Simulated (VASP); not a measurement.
# SiP7 (P-43m) in VASP: relaxation of cell and atoms with PBE

Aim: the relaxation of cell and atoms of SiP7 with PBE.

All numbers are computed with VASP 6.6.1; they aren't measurements. Logs are shortened: lines on timing, memory, paths and dates and some standing lists are left out, and cuts for length are marked.

### Step 1. The cell of the first run

It takes space group P-43m (No. 215, cubic). Conventional cell: a = 5.867 Å, b = 5.867 Å, c = 5.867 Å, α = 90.00°, β = 90.00°, γ = 90.00°. Si (site symmetry -43m) has 4 P at 2.57 Å within 3.4 Å. Within 3.3 Å of P (site symmetry 3m) lie 3 P at 2.53 Å and 1 Si at 2.57 Å. P (site symmetry -42m) has 4 P at 2.53 Å within 3.3 Å.

The cell was generated, and may not be a known phase.

### Step 2. Relaxation of cell and atoms, PBE

INCAR

```
PREC = Accurate
ENCUT = 500
EDIFF = 1E-7
ISMEAR = 0
SIGMA = 0.2
LREAL = False
LASPH = True
NELM = 120
ALGO = Normal
ISIF = 3
LWAVE = False
LCHARG = False
GGA = PE
IBRION = 2
NSW = 36
EDIFFG = -0.08
GGA_COMPAT = False
NELMIN = 4
```

KPOINTS

```
Automatic mesh
0
Gamma
  3 3 3
```

POSCAR

```
SiP7
1.0
    5.8667672300      0.0000000000      0.0000000000
    0.0000000000      5.8667672300      0.0000000000
    0.0000000000      0.0000000000      5.8667672300
Si P
1 7
Direct
    0.0000000000      0.0000000000      0.0000000000
    0.2526152100      0.2526152100      0.2526152100
    0.0000000000      0.5000000000      0.5000000000
    0.5000000000      0.5000000000      0.0000000000
    0.5000000000      0.0000000000      0.5000000000
    0.7473847900      0.2526152100      0.7473847900
    0.7473847900      0.7473847900      0.2526152100
    0.2526152100      0.7473847900      0.7473847900
```

Potentials or basis: VASP PAW PBE potentials, release 64 (Si, P).

The run is started by

```sh
cat potpaw_PBE.64/Si/POTCAR potpaw_PBE.64/P/POTCAR > POTCAR
mpirun -np 1 vasp_std > vasp.out
```

OUTCAR:

```text
PREC = Accurate
   ENCUT = 500
   EDIFF = 1E-7
   ISMEAR = 0
   LREAL = False
   LASPH = True
   NELM = 120
   ISIF = 3
   GGA = PE
   IBRION = 2
   NSW = 36
   EDIFFG = -0.08
   NELMIN = 4

 ion  position               nearest neighbor table
   1  0.000  0.000  0.000-   2 2.57   6 2.57   7 2.57   8 2.57
   2  0.253  0.253  0.253-   3 2.53   4 2.53   5 2.53   1 2.57
   3  0.000  0.500  0.500-   2 2.53   6 2.53   7 2.53   8 2.53
   4  0.500  0.500  0.000-   2 2.53   6 2.53   7 2.53   8 2.53
   5  0.500  0.000  0.500-   2 2.53   6 2.53   7 2.53   8 2.53
   6  0.747  0.253  0.747-   3 2.53   4 2.53   5 2.53   1 2.57
   7  0.747  0.747  0.253-   3 2.53   4 2.53   5 2.53   1 2.57
   8  0.253  0.747  0.747-   3 2.53   4 2.53   5 2.53   1 2.57

  LATTYP: Found a simple cubic cell.
 ALAT       =     5.8667672300

  Lattice vectors:

 A1 = (   5.8667672300,   0.0000000000,   0.0000000000)
 A2 = (   0.0000000000,   5.8667672300,   0.0000000000)
 A3 = (   0.0000000000,   0.0000000000,   5.8667672300)

Analysis of symmetry for initial positions (statically):
=====================================================================
 Subroutine PRICEL returns:
 Original cell was already a primitive cell.

 Routine SETGRP: Setting up the symmetry group for a
 simple cubic supercell.

 Subroutine GETGRP returns: Found 24 space group operations
 (whereof 24 operations were pure point group operations)
 out of a pool of 48 trial point group operations.

The static configuration has the point symmetry T_d .

Analysis of symmetry for dynamics (positions and initial velocities):
=====================================================================
 Subroutine PRICEL returns:
 Original cell was already a primitive cell.

 Routine SETGRP: Setting up the symmetry group for a
 simple cubic supercell.

 Subroutine GETGRP returns: Found 24 space group operations
 (whereof 24 operations were pure point group operations)
 out of a pool of 48 trial point group operations.

The dynamic configuration has the point symmetry T_d .

 Subroutine INISYM returns: Found 24 space group operations
 (whereof 24 operations are pure point group operations),
 and found     1 'primitive' translations

----------------------------------------------------------------------------------------

                                     Primitive cell

  volume of cell :     201.9280

  direct lattice vectors                    reciprocal lattice vectors
     5.866767230  0.000000000  0.000000000     0.170451624  0.000000000  0.000000000
     0.000000000  5.866767230  0.000000000     0.000000000  0.170451624  0.000000000
     0.000000000  0.000000000  5.866767230     0.000000000  0.000000000  0.170451624

  length of vectors
     5.866767230  5.866767230  5.866767230     0.170451624  0.170451624  0.170451624

  position of ions in fractional coordinates (direct lattice)
     0.000000000  0.000000000  0.000000000
     0.252615210  0.252615210  0.252615210
     0.000000000  0.500000000  0.500000000
     0.500000000  0.500000000  0.000000000
     0.500000000  0.000000000  0.500000000
     0.747384790  0.252615210  0.747384790
     0.747384790  0.747384790  0.252615210
     0.252615210  0.747384790  0.747384790

  ion indices of the primitive-cell ions
   primitive index   ion index
                 1           1
                 2           2
                 3           3
                 4           4
                 5           5
                 6           6
                 7           7
                 8           8

----------------------------------------------------------------------------------------

 KPOINTS: Automatic mesh

Automatic generation of k-mesh.
 Grid dimensions read from file:
 generate k-points for:    3    3    3

 Generating k-lattice:

  Cartesian coordinates                     Fractional coordinates (reciprocal lattice)
     0.056817208  0.000000000  0.000000000     0.333333333  0.000000000  0.000000000
     0.000000000  0.056817208  0.000000000     0.000000000  0.333333333  0.000000000
     0.000000000  0.000000000  0.056817208     0.000000000  0.000000000  0.333333333

  Length of vectors
     0.056817208  0.056817208  0.056817208

  Shift w.r.t. Gamma in fractional coordinates (k-lattice)
     0.000000000  0.000000000  0.000000000

 Subroutine IBZKPT returns following result:
 ===========================================

 Found      4 irreducible k-points:

 Following reciprocal coordinates:
            Coordinates               Weight
  0.000000  0.000000  0.000000      1.000000
  0.333333  0.000000  0.000000      6.000000
  0.333333  0.333333  0.000000     12.000000
  0.333333  0.333333  0.333333      8.000000
   k-points           NKPTS =      4   k-points in BZ     NKDIM =      4   number of bands    NBANDS=     24
   number of dos      NEDOS =    301   number of ions     NIONS =      8
   total plane-waves  NPLWV = 110592
   dimension x,y,z NGX =    48 NGY =   48 NGZ =   48
   dimension x,y,z NGXF=    96 NGYF=   96 NGZF=   96
   ions per type =               1   7
   NGX,Y,Z   is equivalent  to a cutoff of  13.60, 13.60, 13.60 a.u.
   NGXF,Y,Z  is equivalent  to a cutoff of  27.20, 27.20, 27.20 a.u.
 SYSTEM =  unknown system
   PREC   = accura    normal or accurate (medium, high low for compatibility)
   ISTART =      0    job   : 0-new  1-cont  2-samecut
   ICHARG =      2    charge: 1-file 2-atom 10-const
   ISPIN  =      1    spin polarized calculation?
   LNONCOLLINEAR =      F non collinear calculations
   LSORBIT =      F    spin-orbit coupling
   LASPH  =      T    aspherical Exc in radial PAW
   ENCUT  =  500.0 eV  36.75 Ry    6.06 a.u.  10.70 10.70 10.70*2*pi/ulx,y,z
   NELM   =    120;   NELMIN=  4; NELMDL= -5     # of ELM steps
   EDIFF  = 0.1E-06   stopping-criterion for ELM
   LREAL  =      F    real-space projection
   EDIFFG = -.8E-01   stopping-criterion for IOM
   NSW    =     36    number of steps for IOM
   IBRION =      2    ionic relax: 0-MD 1-quasi-New 2-CG
   NFREE  =      1    steps in history (QN), initial steepest desc. (CG)
   ISIF   =      3    stress and relaxation
   ISYM   =      2    0-nonsym 1-usesym 2-fastsym
   POTIM  = 0.5000    time-step for ionic-motion
   TEBEG  =    0.0;   TEEND  =   0.0 temperature during run
   PSTRESS=    0.0 pullay stress
   NELECT =      39.0000    total number of electrons
   NUPDOWN=      -1.0000    fix difference up-down
   EMIN   =  10.00;   EMAX   =-10.00  energy-range for DOS
   EFERMI =   0.00;   METHOD = LEGACY
   ISMEAR =     0;   SIGMA  =   0.20  broadening in eV -4-tet -1-fermi 0-gaus
   EFERMI_NEDOS =   21; number of points for ismear=-14 and -15
   IALGO  =     38    algorithm
   IMIX   =      4    mixing-type and parameters
     AMIX     =   0.40;   BMIX     =  1.00
     AMIX_MAG =   1.60;   BMIX_MAG =  1.00
  volume/ion in A,a.u.               =      25.24       170.33
  Fermi-wavevector in a.u.,A,eV,Ry     =   0.946304  1.788256 12.183908  0.895492
  Thomas-Fermi vector in A             =   2.074289
   LORBIT       =      0    0 simple, 1 ext, 2 COOP (PROOUT), +10 PAW based schemes
   GGA     = PE    functional components
   LHFCALC =     F    Hartree Fock is set to
   AEXX    =    0.0000 exact exchange contribution
   IVDW    =     0    specifies the selected vdW correction
   LEPSILON=     F    determine dielectric tensor
   LRPA    =     F    only Hartree local field effects (RPA)
 conjugate gradient relaxation of ions
 non-spin polarized calculation
 Gauss-broadening in eV      SIGMA  =   0.20
  energy-cutoff  :      500.00
  volume of cell :      201.93
 maximum number of plane-waves:      5141
 NGX is ok and might be reduce to    48

--------------------------------------- Ionic step        1  -------------------------------------------

 number of electron      39.0000001 magnetization

 Free energy of the ion-electron system (eV)
  ---------------------------------------------------
  ext. energy  EPLUGINS =         0.00000000
  ---------------------------------------------------
  free energy    TOTEN  =       -38.12476792 eV

  energy without entropy =      -38.04910208  energy(sigma->0) =      -38.08693500

 E-fermi :   4.0888     XC(G=0):  -8.6367

 val. band max:        3.9314838253   @ k =   0.3333   0.3333   0.0000
 cond. band min:       4.1606522327   @ k =   0.3333   0.0000   0.0000
 fundamental gap:      0.2291684074
 Fermi energy:         4.0888194092

 k-point     1 :       0.0000    0.0000    0.0000
  band No.  band energies     occupation
      1      -9.3459      2.00000
      2      -6.6594      2.00000
      3      -6.6594      2.00000
      4      -6.5530      2.00000
      5      -6.5530      2.00000
      6      -6.5530      2.00000
[... 16 lines left out ...]
     23       3.7708      1.97547
     24       4.5060      0.00318
[... 269 lines left out ...]
 POSITION                                       TOTAL-FORCE (eV/Angst)
 -----------------------------------------------------------------------------------
      0.00000      5.46293      5.46293         0.000000     -0.000000      0.000000
      1.37113      1.37113      1.37113        -0.130362     -0.130362     -0.130362
      0.00000      2.73147      2.73147         0.000000     -0.000000      0.000000
      2.73147      2.73147      5.46293         0.000000     -0.000000     -0.000000
      2.73147      5.46293      2.73147         0.000000     -0.000000      0.000000
      4.09180      1.37113      4.09180         0.130362     -0.130362      0.130362
      4.09180      4.09180      1.37113         0.130362      0.130362     -0.130362
      1.37113      4.09180      4.09180        -0.130362      0.130362      0.130362
 -----------------------------------------------------------------------------------
    total drift:                               -0.000000     -0.000000      0.000000

  FREE ENERGIE OF THE ION-ELECTRON SYSTEM (eV)
  ---------------------------------------------------
  free  energy   TOTEN  =       -39.0846891794 eV

  energy  without entropy=      -38.9612094258  energy(sigma->0) =      -39.02294930

--------------------------------------- Ionic step        6  -------------------------------------------

 number of electron      39.0000002 magnetization

 Free energy of the ion-electron system (eV)
  ---------------------------------------------------
  ext. energy  EPLUGINS =         0.00000000
  ---------------------------------------------------
  free energy    TOTEN  =       -39.10814600 eV

  energy without entropy =      -38.99531432  energy(sigma->0) =      -39.05173016

 E-fermi :   6.4391     XC(G=0):  -9.5627

 val. band max:        6.4014049933   @ k =   0.0000   0.0000   0.0000
 cond. band min:       6.4541400507   @ k =   0.3333   0.0000   0.0000
 fundamental gap:      0.0527350574
 Fermi energy:         6.4391341705

 k-point     1 :       0.0000    0.0000    0.0000
  band No.  band energies     occupation
      1      -8.7724      2.00000
      2      -5.3570      2.00000
      3      -5.3570      2.00000
      4      -5.2862      2.00000
      5      -5.2862      2.00000
      6      -5.2862      2.00000
[... 16 lines left out ...]
     23       5.9884      1.99856
     24       6.4014      1.21037
[... 101 lines left out ...]
 POSITION                                       TOTAL-FORCE (eV/Angst)
 -----------------------------------------------------------------------------------
      5.45604      0.00000     -0.00000        -0.000000     -0.000000     -0.000000
      1.34679      1.34679      1.34679        -0.037734     -0.037734     -0.037734
      5.45604      2.72802      2.72802        -0.000000     -0.000000     -0.000000
      2.72802      2.72802      0.00000        -0.000000     -0.000000     -0.000000
      2.72802      0.00000      2.72802        -0.000000      0.000000     -0.000000
      4.10925      1.34679      4.10925         0.037734     -0.037734      0.037734
      4.10925      4.10925      1.34679         0.037734      0.037734     -0.037734
      1.34679      4.10925      4.10925        -0.037734      0.037734      0.037734
 -----------------------------------------------------------------------------------
    total drift:                                0.000000      0.000000      0.000000

  FREE ENERGIE OF THE ION-ELECTRON SYSTEM (eV)
  ---------------------------------------------------
  free  energy   TOTEN  =       -39.1081460037 eV

  energy  without entropy=      -38.9953143223  energy(sigma->0) =      -39.05173016

 reached required accuracy - stopping structural energy minimisation
```

Run time: 3 min. Hardware: 1 thread of Intel Xeon 8481C, shared host; peak memory 0.32 GiB.

Results:

```yaml
Free_energy: -39.1081 eV
Relaxed_volume: 20.30 Å³/atom
Relaxed_cell: a = 5.456 Å, b = 5.456 Å, c = 5.456 Å, α = 90.00°, β = 90.00°, γ = 90.00°
Space_group_after_relaxing_to_0.1_Å: P-43m (No. 215)
Energy_gained_by_relaxing: 122.9 meV/atom
Ionic_steps: 6
Pressure_after_relaxing: 0.3 GPa
Largest_force_after_relaxing: 0.065 eV/Å
```

Forces on the atoms (eV/Å):
```
Si   0.000  0.000  0.000
P   -0.038 -0.038 -0.038
P    0.000  0.000  0.000
P    0.000  0.000  0.000
P    0.000  0.000  0.000
P    0.038 -0.038  0.038
P    0.038  0.038 -0.038
P   -0.038  0.038  0.038
```

The path:
```
step  energy change (eV)  largest force (eV/Å)  pressure (GPa)  volume (Å³)
   1              0.0000                0.0405           -7.11       201.93
   2             -0.9045                0.2288           -1.74       170.91
   3             -0.9464                0.2547           -0.26       164.37
   4             -0.9473                0.2569            0.02       163.24
   5             -0.9599                0.2258            0.07       163.03
   6             -0.9834                0.0654            0.32       162.42
```

Final structure:
```
Si P
1.0
     5.45604    0.00000    0.00000
     0.00000    5.45604    0.00000
     0.00000    0.00000    5.45604
Si P
1 7
Direct
  0.00000 0.00000 0.00000
  0.24684 0.24684 0.24684
  0.00000 0.50000 0.50000
  0.50000 0.50000 0.00000
  0.50000 0.00000 0.50000
  0.75316 0.24684 0.75316
  0.75316 0.75316 0.24684
  0.24684 0.75316 0.75316
```

Levels at points of the mesh, in eV from the Fermi level:
| k point | band 17 | band 18 | band 19 | band 20 | band 21 | band 22 | band 23 | band 24 |
| --- | --- | --- | --- | --- | --- | --- | --- | --- |
| (0.00, 0.00, 0.00) | -3.00 | -1.62 | -1.62 | -1.32 | -1.32 | -1.32 | -0.45 | -0.04 |

Caveat: the volume moved by over 15 % at a fixed basis, so the end points are rough; the highest band isn't always empty, so the run may have too few bands; the relaxation stopped at a loose force limit of 0.08 eV/Å, so its end isn't a converged minimum.

Refining the calculation:

There is a warning in the output of the VASP run above:

```
Your highest band is occupied at some k-points! Unless you are
performing a calculation for an insulator or semiconductor, without
unoccupied bands, you have included TOO FEW BANDS!! Please increase
the parameter NBANDS in file INCAR to ensure that the highest band
is unoccupied at all k-points. It is always recommended to include
a few unoccupied bands to accelerate the convergence of
molecular-dynamics runs (even for insulators or semiconductors),
since the presence of unoccupied bands improves wavefunction
prediction and helps to suppress 'band-crossings'.
```

With 24 bands the highest one wasn't always empty. A run without an empty band can't tell whether further states should be occupied, and if they should, its results are off.

The run was repeated with this line in the INCAR, all else as before:

```
NBANDS = 34
```

The warning no longer appears.

|  | first run | second run |
| --- | --- | --- |
| energy per atom, σ → 0 (eV) | -4.8815 | -4.8825 |
| relaxed volume per atom (Å³) | 20.30 | 20.24 |
| relaxed length of the first cell vector (Å) | 5.456 | 5.450 |

Here the values hardly move, which could only be known by checking.

Both runs used VASP 6.6.1, the later one in a build with local bug fixes. The second took 94 s on one core of an Intel Xeon 6975P-C, on a shared host.
